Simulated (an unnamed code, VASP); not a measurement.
# PtSe2: VASP beside the unnamed code

Wanted: the spread between two codes on one cell, functional and k mesh. The cell is taken from a series of runs on this material, whose earlier steps may have relaxed, scaled, displaced or heated it; both programs get it as it stands.

Calculated with the unnamed code; plane waves, with VASP 6.6.1 beside it; PBE.

### 1. The structure

The cell holds 3 atoms: 1 Pt and 2 Se. Its edges and angles: a = 3.711 Å, b = 3.711 Å, c = 29.927 Å, α = 90.0°, β = 90.0°, γ = 120.0°. Vacuum lies along c.

Structure file:

```cif
data_structure
_symmetry_space_group_name_H-M 'P 1'
_symmetry_Int_Tables_number 1
_cell_length_a 3.7107
_cell_length_b 3.7107
_cell_length_c 29.9272
_cell_angle_alpha 90.000
_cell_angle_beta 90.000
_cell_angle_gamma 120.000
_cell_volume 356.86
loop_
_atom_site_label
_atom_site_type_symbol
_atom_site_fract_x
_atom_site_fract_y
_atom_site_fract_z
_atom_site_occupancy
Pt1 Pt 0.00000 0.00000 0.33414 1
Se2 Se 0.33333 0.66667 0.37855 1
Se3 Se 0.66667 0.33333 0.28974 1
```

### 2. VASP: zone-centre phonons, PBE, pair 1

Second derivatives magnify differences that forces hide, and they need a tight electronic threshold.

Lines of VASP's logs that name or quote its potential files are left out.

Contents of INCAR:

```
SYSTEM = PtSe2
PREC = Accurate
ENCUT = 500
EDIFF = 1E-08
NELM = 120
ISMEAR = 0
SIGMA = 0.01
LREAL = .FALSE.
ALGO = Normal
GGA = PE
NBANDS = 17
LASPH = .TRUE.
LORBIT = 11
LWAVE = .FALSE.
LCHARG = .FALSE.
ISIF = 2
LDIPOL = .TRUE.
IDIPOL = 3
DIPOL = 0.5 0.5 0.334
LVHAR = .TRUE.
IBRION = 8
GGA_COMPAT = .FALSE.
EFERMI = MIDGAP
NELMDL = -8
KPAR = 2
```

Contents of POSCAR:

```
PtSe2
1.0
    3.7106739225      0.0000000000      0.0000000000
   -1.8553369612      3.2135378820      0.0000000000
    0.0000000000      0.0000000000     29.9272000000
Pt Se
1 2
Direct
    0.0000000000      0.0000000000      0.3341441899
    0.3333333333      0.6666666667      0.3785491706
    0.6666666667      0.3333333333      0.2897392092
```

Contents of KPOINTS:

```
Automatic mesh
0
Gamma
9 9 1
0 0 0
```

Potentials, in the order of the species: Pt and Se (PBE family, release 64).

Started as:

```console
$ mpirun -np 2 vasp_std
```

Numbers of over 12 decimals in the logs are rounded to 6 here.

The program printed:

```text
[banner, memory and clock lines left out]
running    2 mpi-ranks, on    1 nodes
 distrk:  each k-point on    1 cores,    2 groups
 distr:  one band on    1 cores,    1 groups

 POSCAR found type information on POSCAR PtSe
 POSCAR found :  2 types and       3 ions
 LDA part: xc-table for (Slater+PW92), standard interpolation
 POSCAR, INCAR and KPOINTS ok, starting setup
 FFT: planning ... GRIDC
 FFT: planning ... GRID_SOFT
 FFT: planning ... GRID
 WAVECAR not read
 entering main loop
       N       E                     dE             d eps       ncg     rms          rms(c)
DAV:   1     0.174260131885E+03    0.17426E+03   -0.68445E+03   408   0.886E+02
DAV:   2     0.437225659965E+01   -0.16989E+03   -0.16225E+03   704   0.157E+02
DAV:   3    -0.148482884389E+02   -0.19221E+02   -0.19122E+02   529   0.677E+01
DAV:   4    -0.151353207839E+02   -0.28703E+00   -0.28579E+00   544   0.985E+00
DAV:   5    -0.151405153190E+02   -0.51945E-02   -0.51929E-02   565   0.122E+00
DAV:   6    -0.151406949327E+02   -0.17961E-03   -0.17961E-03   556   0.210E-01
DAV:   7    -0.151407029674E+02   -0.80347E-05   -0.80349E-05   646   0.394E-02
DAV:   8    -0.151407030490E+02   -0.81575E-07   -0.81358E-07   525   0.326E-03    0.122E+01
DAV:   9    -0.144999654626E+02    0.64074E+00   -0.48198E+00   465   0.200E+01    0.681E+00
DAV:  10    -0.143466993094E+02    0.15327E+00   -0.14310E+00   457   0.116E+01    0.313E+00
DAV:  11    -0.142922280348E+02    0.54471E-01   -0.11504E-01   502   0.339E+00    0.697E-01
DAV:  12    -0.142889360475E+02    0.32920E-02   -0.28429E-02   586   0.137E+00    0.213E-01
DAV:  13    -0.142890553490E+02   -0.11930E-03   -0.13627E-03   532   0.254E-01    0.203E-01
DAV:  14    -0.142892904878E+02   -0.23514E-03   -0.28215E-04   528   0.149E-01    0.196E-01
[...]
DAV:  25    -0.142892853416E+02   -0.21629E-05   -0.52087E-07   491   0.319E-03    0.172E-03
DAV:  26    -0.142892863668E+02   -0.10252E-05   -0.13565E-08   447   0.562E-04    0.134E-03
DAV:  27    -0.142892871250E+02   -0.75820E-06   -0.47692E-08   517   0.917E-04    0.220E-04
DAV:  28    -0.142892873771E+02   -0.25209E-06   -0.17753E-09   456   0.188E-04    0.198E-04
DAV:  29    -0.142892875580E+02   -0.18086E-06   -0.95519E-10   430   0.139E-04    0.293E-05
DAV:  30    -0.142892876890E+02   -0.13104E-06   -0.13727E-09   394   0.162E-04    0.189E-04
DAV:  31    -0.142892877344E+02   -0.45413E-07   -0.42747E-11   429   0.133E-04    0.164E-05
DAV:  32    -0.142892877383E+02   -0.38629E-08    0.72856E-10   395   0.431E-05
   1 F= -.14289288E+02 E0= -.14289288E+02  d E =0.000000E+00
 Linear response reoptimize wavefunctions to high precision
DAV:   1    -0.142892877469E+02   -0.85699E-08    0.73915E-10   359   0.281E-05
DAV:   2    -0.142892877468E+02    0.35470E-10    0.79605E-10   454   0.656E-06
 Linear response DOF=           4
 Linear response progress:
  Degree of freedom:   1/  4
       N       E                     dE             d eps       ncg     rms          rms(c)
RMM:   1    -0.253188306444E+00   -0.25319E+00   -0.25182E-01  1541   0.332E+00
RMM:   2    -0.246417847340E+00    0.67705E-02   -0.77325E-03  1314   0.521E-01    0.214E-01
RMM:   3    -0.246265411293E+00    0.15244E-03   -0.48803E-04  1286   0.132E-01    0.128E-01
RMM:   4    -0.246877878737E+00   -0.61247E-03   -0.79284E-04  1346   0.156E-01    0.236E-02
RMM:   5    -0.246852207663E+00    0.25671E-04   -0.49951E-05  1346   0.436E-02    0.998E-03
RMM:   6    -0.246863135469E+00   -0.10928E-04   -0.81158E-06  1409   0.160E-02    0.186E-03
RMM:   7    -0.246848940667E+00    0.14195E-04   -0.14254E-06  1440   0.656E-03    0.124E-03
RMM:   8    -0.246839297810E+00    0.96429E-05   -0.30956E-07  1421   0.235E-03    0.166E-04
RMM:   9    -0.246837514033E+00    0.17838E-05   -0.58771E-08  1529   0.653E-04    0.200E-04
RMM:  10    -0.246838330987E+00   -0.81695E-06   -0.13008E-07  1490   0.409E-04    0.309E-05
RMM:  11    -0.246838699835E+00   -0.36885E-06   -0.13823E-07  1550   0.107E-04    0.123E-05
RMM:  12    -0.246838808650E+00   -0.10882E-06   -0.23816E-08  1499   0.455E-05    0.396E-06
RMM:  13    -0.246838833755E+00   -0.25105E-07   -0.53656E-08  1576   0.274E-05    0.338E-06
RMM:  14    -0.246838815226E+00    0.18529E-07   -0.47888E-08  1505   0.245E-05    0.115E-06
RMM:  15    -0.246838805153E+00    0.10073E-07   -0.31249E-08  1503   0.237E-05    0.404E-07
RMM:  16    -0.246838806812E+00   -0.16593E-08   -0.60360E-08  1311   0.226E-05    0.179E-07
 first order change of Fermi-energy   0.39503E-03
 force on displaced ion       1 direction 1 : -15.450   0.000   0.000
 Linear response progress:
  Degree of freedom:   2/  4
       N       E                     dE             d eps       ncg     rms          rms(c)
RMM:   1    -0.325779957292E+00   -0.32578E+00   -0.48916E-01   946   0.353E+00
RMM:   2    -0.290069890485E+00    0.35710E-01   -0.20478E-02   723   0.805E-01    0.466E-01
RMM:   3    -0.283741094171E+00    0.63288E-02   -0.57085E-02   748   0.887E-01    0.403E-01
RMM:   4    -0.274623225529E+00    0.91179E-02   -0.81364E-03   702   0.354E-01    0.106E-01
RMM:   5    -0.274942774654E+00   -0.31955E-03   -0.89416E-04   733   0.131E-01    0.341E-02
RMM:   6    -0.275227243253E+00   -0.28447E-03   -0.44680E-05   735   0.320E-02    0.147E-02
RMM:   7    -0.275273342344E+00   -0.46099E-04   -0.14830E-05   730   0.168E-02    0.419E-03
RMM:   8    -0.275295720076E+00   -0.22378E-04   -0.40277E-06   725   0.718E-03    0.210E-03
RMM:   9    -0.275335453890E+00   -0.39734E-04   -0.32808E-06   729   0.554E-03    0.105E-03
RMM:  10    -0.275359357636E+00   -0.23904E-04   -0.85366E-07   733   0.258E-03    0.626E-04
RMM:  11    -0.275378942641E+00   -0.19585E-04   -0.12384E-06   746   0.229E-03    0.351E-04
RMM:  12    -0.275382782995E+00   -0.38404E-05   -0.16211E-06   769   0.173E-03    0.221E-04
RMM:  13    -0.275382281446E+00    0.50155E-06   -0.10371E-06   767   0.913E-04    0.126E-04
RMM:  14    -0.275381306395E+00    0.97505E-06   -0.64982E-07   777   0.489E-04    0.700E-05
RMM:  15    -0.275379568122E+00    0.17383E-05    0.20618E-06   781   0.363E-04    0.467E-05
RMM:  16    -0.275377785590E+00    0.17825E-05    0.37953E-07   768   0.172E-04    0.214E-05
RMM:  17    -0.275376802151E+00    0.98344E-06   -0.15921E-07   760   0.111E-04    0.909E-06
RMM:  18    -0.275376341693E+00    0.46046E-06   -0.72314E-08   756   0.714E-05    0.448E-06
RMM:  19    -0.275376343009E+00   -0.13162E-08   -0.96462E-08   734   0.451E-05    0.189E-06
 first order change of Fermi-energy   0.19767E+00
 force on displaced ion       1 direction 3 :  -0.000  -0.000 -15.479
 Linear response progress:
  Degree of freedom:   3/  4
       N       E                     dE             d eps       ncg     rms          rms(c)
RMM:   1    -0.756657544152E-01   -0.75666E-01    0.60827E-02  3354   0.150E+00
RMM:   2    -0.750217812187E-01    0.64397E-03   -0.23756E-03  2210   0.242E-01    0.105E-01
RMM:   3    -0.750316149187E-01   -0.98337E-05   -0.95295E-05  2266   0.515E-02    0.608E-02
RMM:   4    -0.750882553944E-01   -0.56640E-04   -0.26677E-05  2382   0.362E-02    0.564E-03
RMM:   5    -0.750784695860E-01    0.97858E-05   -0.81907E-08  2486   0.586E-03    0.204E-03
RMM:   6    -0.750722140748E-01    0.62555E-05   -0.19573E-07  2494   0.231E-03    0.415E-04
RMM:   7    -0.750733413043E-01   -0.11272E-05   -0.51751E-08  2528   0.718E-04    0.138E-04
RMM:   8    -0.750735249224E-01   -0.18362E-06    0.24887E-08  2574   0.231E-04    0.684E-05
RMM:   9    -0.750734757897E-01    0.49133E-07   -0.29880E-08  2539   0.867E-05    0.387E-05
RMM:  10    -0.750734293295E-01    0.46460E-07   -0.26931E-09  2489   0.884E-05    0.891E-06
RMM:  11    -0.750734410465E-01   -0.11717E-07   -0.43457E-08  2609   0.336E-05    0.489E-06
RMM:  12    -0.750734555352E-01   -0.14489E-07   -0.17551E-08  2517   0.246E-05    0.270E-06
RMM:  13    -0.750734678138E-01   -0.12279E-07   -0.11435E-08  2481   0.245E-05    0.604E-07
RMM:  14    -0.750734682295E-01   -0.41576E-09   -0.10325E-08  2330   0.220E-05    0.318E-07
 first order change of Fermi-energy   0.16681E+00
 force on displaced ion       2 direction 1 :  -8.123  -0.000   0.001
 Linear response progress:
  Degree of freedom:   4/  4
       N       E                     dE             d eps       ncg     rms          rms(c)
RMM:   1    -0.122372910592E+00   -0.12237E+00    0.17448E-02  1089   0.156E+00
RMM:   2    -0.111475106415E+00    0.10898E-01   -0.45623E-03   714   0.402E-01    0.248E-01
RMM:   3    -0.109887554867E+00    0.15876E-02   -0.15621E-02   744   0.446E-01    0.239E-01
RMM:   4    -0.107234879635E+00    0.26527E-02   -0.20622E-03   709   0.187E-01    0.876E-02
RMM:   5    -0.107203376335E+00    0.31503E-04   -0.38286E-04   731   0.812E-02    0.171E-02
RMM:   6    -0.107346334885E+00   -0.14296E-03   -0.10280E-05   731   0.175E-02    0.913E-03
RMM:   7    -0.107425984383E+00   -0.79649E-04   -0.33580E-06   740   0.820E-03    0.391E-03
RMM:   8    -0.107473893698E+00   -0.47909E-04   -0.11255E-06   725   0.443E-03    0.212E-03
RMM:   9    -0.107516891074E+00   -0.42997E-04   -0.12201E-06   737   0.370E-03    0.104E-03
RMM:  10    -0.107565861479E+00   -0.48970E-04   -0.15672E-06   729   0.334E-03    0.629E-04
RMM:  11    -0.107588523014E+00   -0.22662E-04   -0.11279E-06   750   0.232E-03    0.283E-04
RMM:  12    -0.107589935297E+00   -0.14123E-05   -0.22796E-07   768   0.792E-04    0.150E-04
RMM:  13    -0.107592639400E+00   -0.27041E-05   -0.75409E-07   767   0.861E-04    0.728E-05
RMM:  14    -0.107591207500E+00    0.14319E-05   -0.14128E-06   787   0.379E-04    0.463E-05
[...]
RMM:  18    -0.107588121747E+00    0.39278E-06   -0.18862E-07   764   0.573E-05    0.312E-06
RMM:  19    -0.107588067514E+00    0.54233E-07   -0.21130E-07   737   0.362E-05    0.178E-06
RMM:  20    -0.107588089083E+00   -0.21569E-07   -0.52969E-08   700   0.251E-05    0.122E-06
RMM:  21    -0.107588157468E+00   -0.68385E-07   -0.36717E-08   711   0.261E-05    0.724E-07
RMM:  22    -0.107588215631E+00   -0.58163E-07   -0.50036E-08   714   0.243E-05    0.509E-07
RMM:  23    -0.107588275564E+00   -0.59933E-07   -0.15927E-08   716   0.242E-05    0.234E-07
RMM:  24    -0.107588291728E+00   -0.16164E-07   -0.23222E-08   677   0.237E-05    0.121E-07
RMM:  25    -0.107588295356E+00   -0.36285E-08   -0.13549E-08   652   0.237E-05    0.766E-08
 first order change of Fermi-energy   0.31628E+00
 force on displaced ion       2 direction 3 :   0.000  -0.000  -9.999
 Linear response finished
```

Hardware: 2 MPI ranks of Intel Xeon Platinum 8375C at 2.90GHz (Ice Lake), shared host.

From OUTCAR (step 2):

```text
ion  position               nearest neighbor table
   1  0.000  0.000  0.334-   2 2.52   3 2.52   2 2.52   3 2.52   3 2.52   2 2.52
   2  0.333  0.667  0.379-   1 2.52   1 2.52   1 2.52
   3  0.667  0.333  0.290-   1 2.52   1 2.52   1 2.52

  LATTYP: Found a hexagonal cell.
 ALAT       =     3.7106739225
 C/A-ratio  =     8.0651656882

 Subroutine GETGRP returns: Found 12 space group operations
 (whereof  6 operations were pure point group operations)

The static configuration has the point symmetry C_3v.
 The point group associated with its full space group is D_3d.

 Found     12 irreducible k-points:

   k-points           NKPTS =     12   k-points in BZ     NKDIM =     12   number of bands    NBANDS=     17

   dimension x,y,z NGX =    28 NGY =   28 NGZ =  224
   dimension x,y,z NGXF=    56 NGYF=   56 NGZF=  448

   ENCUT  =  500.0 eV  36.75 Ry    6.06 a.u.   6.77  6.77 54.56*2*pi/ulx,y,z

   NELECT =      22.0000    total number of electrons

 k-points in reciprocal lattice and weights: Automatic mesh
   0.00000000  0.00000000  0.00000000       0.012
   0.11111111 -0.00000000  0.00000000       0.074
   0.22222222 -0.00000000  0.00000000       0.074
   0.33333333 -0.00000000  0.00000000       0.074
   0.44444444 -0.00000000  0.00000000       0.074
   0.11111111  0.11111111  0.00000000       0.074
   0.22222222  0.11111111  0.00000000       0.148
   0.33333333  0.11111111  0.00000000       0.148
   0.44444444  0.11111111  0.00000000       0.074
   0.22222222  0.22222222  0.00000000       0.074
   0.33333333  0.22222222  0.00000000       0.148
   0.33333333  0.33333333  0.00000000       0.025

 dipolmoment           0.000000      0.000000      0.000000 electrons x Angstroem

 average (electrostatic) potential at core
       1 -77.8981       2 -61.8552       3 -61.8552

  Total        0.6786323      0.6786323     -0.0155020      0.0000000      0.0000000     -0.0000000
  in kB        3.0467921      3.0467921     -0.0695977      0.0000000      0.0000000     -0.0000000
  external PRESSURE =       2.0079955 kB  Pullay stress =       0.0000000 kB

  energy-cutoff  :      500.00
  volume of cell :      356.86
      direct lattice vectors                 reciprocal lattice vectors
     3.710673922  0.000000000  0.000000000     0.269492826  0.155591755  0.000000000
    -1.855336961  3.213537882  0.000000000     0.000000000  0.311183511  0.000000000
     0.000000000  0.000000000 29.927200000     0.000000000  0.000000000  0.033414419

 POSITION                                       TOTAL-FORCE (eV/Angst)
 -----------------------------------------------------------------------------------
      0.00000      0.00000     10.00000         0.000000      0.000000     -0.000000
     -0.00000      2.14236     11.32892         0.000000      0.000000     -0.000554
      1.85534      1.07118      8.67108        -0.000000     -0.000000      0.000554
 -----------------------------------------------------------------------------------
    total drift:                                0.000000      0.000000     -0.000010

 Eigenvectors and eigenvalues of the dynamical matrix
 ----------------------------------------------------

   1 f  =    6.745198 THz    42.381328 2PiTHz  224.995580 cm-1    27.895884 meV
             X         Y         Z           dx          dy          dz
      0.000000  0.000000 10.000000     0.000000    0.000000    0.653059
     -0.000000  2.142359 11.328917    -0.000000   -0.000000   -0.535497
      1.855337  1.071179  8.671083    -0.000000   -0.000000   -0.535497

   2 f  =    6.576801 THz    41.323261 2PiTHz  219.378475 cm-1    27.199452 meV
             X         Y         Z           dx          dy          dz
      0.000000  0.000000 10.000000     0.611751    0.270642   -0.000000
     -0.000000  2.142359 11.328917    -0.480664   -0.212648    0.000000
      1.855337  1.071179  8.671083    -0.480664   -0.212648    0.000000

   3 f  =    6.576801 THz    41.323261 2PiTHz  219.378475 cm-1    27.199452 meV
             X         Y         Z           dx          dy          dz
      0.000000  0.000000 10.000000    -0.270642    0.611751   -0.000000
     -0.000000  2.142359 11.328917     0.212648   -0.480664    0.000000
      1.855337  1.071179  8.671083     0.212648   -0.480664    0.000000

   4 f  =    5.984647 THz    37.602648 2PiTHz  199.626347 cm-1    24.750501 meV
             X         Y         Z           dx          dy          dz
      0.000000  0.000000 10.000000    -0.000000   -0.000000    0.000000
     -0.000000  2.142359 11.328917     0.000000    0.000000   -0.707107
      1.855337  1.071179  8.671083    -0.000000   -0.000000    0.707107

   5 f  =    5.136822 THz    32.275607 2PiTHz  171.345952 cm-1    21.244181 meV
             X         Y         Z           dx          dy          dz
      0.000000  0.000000 10.000000    -0.000000   -0.000000   -0.000000
     -0.000000  2.142359 11.328917     0.646651    0.286081    0.000000
      1.855337  1.071179  8.671083    -0.646651   -0.286081   -0.000000

   6 f  =    5.136822 THz    32.275607 2PiTHz  171.345952 cm-1    21.244181 meV
             X         Y         Z           dx          dy          dz
      0.000000  0.000000 10.000000     0.000000   -0.000000   -0.000000
     -0.000000  2.142359 11.328917     0.286081   -0.646651   -0.000000
      1.855337  1.071179  8.671083    -0.286081    0.646651   -0.000000

   7 f/i=    0.000799 THz     0.005017 2PiTHz    0.026636 cm-1     0.003302 meV
             X         Y         Z           dx          dy          dz
      0.000000  0.000000 10.000000     0.546948   -0.503350    0.000000
     -0.000000  2.142359 11.328917     0.348056   -0.320312    0.000000
      1.855337  1.071179  8.671083     0.348056   -0.320312    0.000000

   8 f/i=    0.000799 THz     0.005017 2PiTHz    0.026636 cm-1     0.003302 meV
             X         Y         Z           dx          dy          dz
      0.000000  0.000000 10.000000    -0.503350   -0.546948    0.000000
     -0.000000  2.142359 11.328917    -0.320312   -0.348056    0.000000
      1.855337  1.071179  8.671083    -0.320312   -0.348056    0.000000

   9 f/i=    0.142005 THz     0.892245 2PiTHz    4.736784 cm-1     0.587286 meV
             X         Y         Z           dx          dy          dz
      0.000000  0.000000 10.000000     0.000000   -0.000000   -0.757307
     -0.000000  2.142359 11.328917     0.000000   -0.000000   -0.461782
      1.855337  1.071179  8.671083     0.000000   -0.000000   -0.461782

 ELASTIC MODULI CONTR FROM IONIC RELAXATION (kBar)
 Direction    XX          YY          ZZ          XY          YZ          ZX
 --------------------------------------------------------------------------------
 XX        -158.1085    -83.7564   -152.1974     -0.0000     71.7140      0.0000
 YY         -83.7564   -158.1085   -152.1974     -0.0000    -71.7140     -0.0000
 ZZ        -152.1974   -152.1974   -191.5454     -0.0000     -0.0000      0.0000
 XY          -0.0000     -0.0000     -0.0000    -37.1760     -0.0000     68.3358
 YZ          71.7140    -71.7140     -0.0000     -0.0000   -138.3390     -0.0000
 ZX           0.0000     -0.0000      0.0000     68.3358     -0.0000   -125.6128
 --------------------------------------------------------------------------------

 vacuum level on the upper side and lower side of the slab         1.891         1.891
```

The gap is read on the k-mesh alone, so it is an upper bound where the band edges lie off the mesh. Energies printed during the response cycles are not total energies of the cell.

### Rerun: the dipole correction in a response run

The input of VASP's phonon run in step 2 combines linear response (IBRION = 8) with the dipole correction (LDIPOL). VASP doesn't warn of that, but in this version the combination can spoil the modes that move atoms along the normal.

The rerun leaves the dipole correction out. Changes to INCAR:

```diff
-LDIPOL = .TRUE.
-IDIPOL = 3
-DIPOL = 0.5 0.5 0.334
-LVHAR = .TRUE.
-KPAR = 2
+KPAR = 4
```

KPAR shares the k points among the ranks. The runs of the test:

| run | LDIPOL |
| --- | --- |
| first run | on |
| rerun | off |
| finite displacements | on |

The modes in cm⁻¹, with imaginary ones negative and each column sorted, so that a row need not be the same vibration throughout:

| no. | first run | rerun | finite displacements |
| --- | --- | --- | --- |
| 1 | -4.7 | 0.0 | 0.0 |
| 2 | 0.0 | 0.0 | 0.0 |
| 3 | 0.0 | 0.0 | 0.0 |
| 4 | 171.3 | 171.3 | 171.4 |
| 5 | 171.3 | 171.3 | 171.4 |
| 6 | 199.6 | 199.4 | 199.3 |
| 7 | 219.4 | 219.4 | 219.4 |
| 8 | 219.4 | 219.4 | 219.4 |
| 9 | 225.0 | 224.0 | 224.0 |

Finite displacements (IBRION = 6) are an independent check, and do work with the dipole correction. Row by row, the rerun and that check differ by at most 0.1 cm⁻¹. The first run was on 2 MPI ranks of Intel Xeon Platinum 8375C at 2.90GHz (Ice Lake), shared host. The new runs used another build of VASP 6.6.1, on 4 MPI ranks of AMD EPYC (Zen 3) in a virtual machine, shared host.

Row by row, the first run and the rerun differ by at most 4.8 cm⁻¹. The other numbers above are still those of the first settings.

(Part 1 of 2 ends here.)

[Lines on the potential files, build, host, timing and source positions are cut from VASP's logs without a mark.]

[Logs are printed without paths, hosts, clocks, repeated set-up lines and the standing remarks that a program may print on its own settings, such as how far it seeks lower states.]

[Hosts, paths, dates, database ids (printed as entryN), source tags and the programs' standing remarks are cut or masked in the printed files.]

[VASP runs that did not converge can be left out without a line of their own.]
